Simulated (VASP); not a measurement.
Crystal: LiSe6.

```xyz
7
Lattice="6.7168 0.0000 0.0000 -3.3584 5.8169 0.0000 0.0000 0.0000 2.2000" Properties=species:S:1:pos:R:3 pbc="T T T"
Li    0.0000    0.0000    1.1000
Se    1.1195    1.9390    0.0000
Se   -2.2389    3.8779    0.0000
Se    4.4778    0.0000    0.0000
Se   -1.1195    1.9390    0.0000
Se    2.2389    3.8779    0.0000
Se    2.2389    0.0000    0.0000
```

The cell was built by a generator and needn't be a form met in nature.

| Item | Value |
| --- | --- |
| Program | VASP 6.6.1 |
| Task | relaxation of cell and atoms |
| Functional | PBE |
| Dispersion | D3(BJ) |
| Potentials or basis | VASP PAW PBE potentials, release 64 (Li_sv, Se) |
| Cutoff | 600 eV |
| k mesh | 3 × 3 × 8 |
| Occupations | gaussian, width 0.1 eV |
| Spin | no spin polarisation |

At the start: pressure 136.5 GPa; volume 12.28 Å³/atom.

Task: How do energy, volume and symmetry change on relaxing?

Result: Over 13 steps the energy falls by 2879.1 meV/atom and the volume is 24.01 Å³/atom (+95.5 %); space group P6/mmm (No. 191, to 0.05 Å).

The path:
| step | energy change (eV) | largest force (eV/Å) | pressure (GPa) | volume (Å³) |
| --- | --- | --- | --- | --- |
| 1 | 0.0000 | 1.1786 | 136.54 | 85.96 |
| 2 | -13.6908 | 0.0877 | -8.41 | 292.60 |
| 3 | -19.6022 | 0.3943 | -0.13 | 166.38 |
| 4 | -19.6045 | 0.4022 | 0.53 | 164.42 |
| 5 | -20.0207 | 0.3048 | -0.23 | 166.50 |
| 6 | -19.4341 | 0.2521 | 2.48 | 169.74 |
| 7 | -20.0935 | 0.2799 | 0.14 | 167.64 |
| 8 | -20.0971 | 0.2901 | 0.02 | 167.44 |
| 9 | -20.1206 | 0.2269 | -0.06 | 167.65 |
| 10 | -20.1492 | 0.0629 | -0.12 | 168.13 |
| 11 | -20.1506 | 0.0164 | -0.10 | 168.26 |
| 12 | -20.1491 | 0.0149 | 0.56 | 167.83 |
| 13 | -20.1540 | 0.0098 | 0.18 | 168.07 |

Final structure:
```cif
data_structure
_symmetry_space_group_name_H-M 'P 1'
_symmetry_Int_Tables_number 1
_cell_length_a 8.5514
_cell_length_b 8.5514
_cell_length_c 2.6539
_cell_angle_alpha 90.000
_cell_angle_beta 90.000
_cell_angle_gamma 120.000
_cell_volume 168.07
loop_
_atom_site_label
_atom_site_type_symbol
_atom_site_fract_x
_atom_site_fract_y
_atom_site_fract_z
_atom_site_occupancy
Li1 Li 0.00000 0.00000 0.50000 1
Se1 Se 0.32801 0.32801 0.00000 1
Se2 Se 0.00000 0.67199 0.00000 1
Se3 Se 0.67199 0.00000 0.00000 1
Se4 Se 0.00000 0.32801 0.00000 1
Se5 Se 0.67199 0.67199 0.00000 1
Se6 Se 0.32801 0.00000 0.00000 1
```

Caveat: the k mesh is coarse (spacing up to 0.36 Å⁻¹), so the values aren't converged; the cutoff is under 1.25 times the usual one of these potentials, so pressure, stress and relaxed cells hold a basis-set (Pulay) error; the volume moved by over 15 % at a fixed basis, so the end points are rough.

The PBE+D3(BJ) cell relaxation behind this (7 atoms in its input) took 4.8 min on one MPI rank of Intel Xeon Platinum 8488C (Sapphire Rapids). Command: `mpirun -np 1 vasp_std > vasp.out`. The host was shared with other jobs.

A second look at the settings:

The output of the VASP run above holds a warning:

```
Your highest band is occupied at some k-points! Unless you are
performing a calculation for an insulator or semiconductor, without
unoccupied bands, you have included TOO FEW BANDS!! Please increase
the parameter NBANDS in file INCAR to ensure that the highest band
is unoccupied at all k-points. It is always recommended to include
a few unoccupied bands to accelerate the convergence of
molecular-dynamics runs (even for insulators or semiconductors),
since the presence of unoccupied bands improves wavefunction
prediction and helps to suppress 'band-crossings'.
```

With 23 bands the highest one wasn't always empty. A run without an empty band can't tell whether further states should be occupied, and if they should, its results are off.

So the calculation was run again with this line in the INCAR, and nothing else changed:

```
NBANDS = 33
```

The warning no longer appears.

|  | first run | second run |
| --- | --- | --- |
| relaxed volume per atom (Å³) | 24.01 | 24.01 |
| relaxed length of the first cell vector (Å) | 8.551 | 8.551 |
| relaxed length of the third cell vector (Å) | 2.654 | 2.654 |

Here the values hardly move, which could only be known by checking.

Both runs used VASP 6.6.1, the later one in a build with local bug fixes. The second took 280 s on one core of an Intel Xeon 6975P-C, on a shared host.
